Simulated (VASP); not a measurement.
Computed results, one entry a study.

### Honeycomb SnS bilayer, AA': relaxation and electronic structure

The cell holds 4 atoms: 2 S and 2 Sn. Its edges and angles: a = 3.622 Å, b = 3.622 Å, c = 23.920 Å, α = 90.0°, β = 90.0°, γ = 120.0°. Vacuum lies along c.

```
method                                           : PBEsol with D3(BJ); plane waves and PAW (S, Sn) (and 1 further level or step)
program                                          : VASP 6.6.1
settings of one run                              : PAW datasets (S, Sn), PAW release PBE 64, 12×12×1 k-mesh, ENCUT 400 eV, ISMEAR -1, SIGMA 0.05 eV
notes                                            : Values taken over the cell’s volume include its vacuum. Semilocal band edges put the ionisation potential too low and the gap too small.
ionisation potential of the slab                 : 4.76 eV
polarisability per area of the slab or monolayer : 0.667 Å
```

The ionisation potential is 4.76 eV at the upper face and 6.44 eV at the lower. The atom that ends on top (Sn) moved outwards by 0.34 Å, counted from the mean of all atoms.

Wall times in the study that this comes from, which may hold more runs than are used here (VASP, PBEsol+D3(BJ), SnS, 4 atoms, k-mesh 12×12×1), all on 2 MPI ranks of Intel Xeon Platinum 8488C (Sapphire Rapids), shared host:

| run | cutoff | runs | wall time |
| --- | --- | --- | --- |
| cell relaxation | 400 eV | 1 | 32 s |
| SCF and DOS | 340 eV | 1 | 37 s |
| SCF | 340 eV | 2 | 22 to 24 s each |

Unfinished runs aren't counted, among them the first leg of a relaxation that had to be continued: 6.5 min for SnS.

[Lines on the potential files, build, host, timing and source positions are cut from VASP's logs without a mark.]

[Logs are printed without paths, hosts, clocks, repeated set-up lines and the standing remarks that a program may print on its own settings, such as how far it seeks lower states.]

[Hosts, paths, dates, database ids (printed as entryN), source tags and the programs' standing remarks are cut or masked in the printed files.]

[In band tables of VASP the shares of atoms and orbitals are scaled to a sum of 1 inside the atoms' spheres.]

[Runs that stopped without an error message from VASP are left out.]
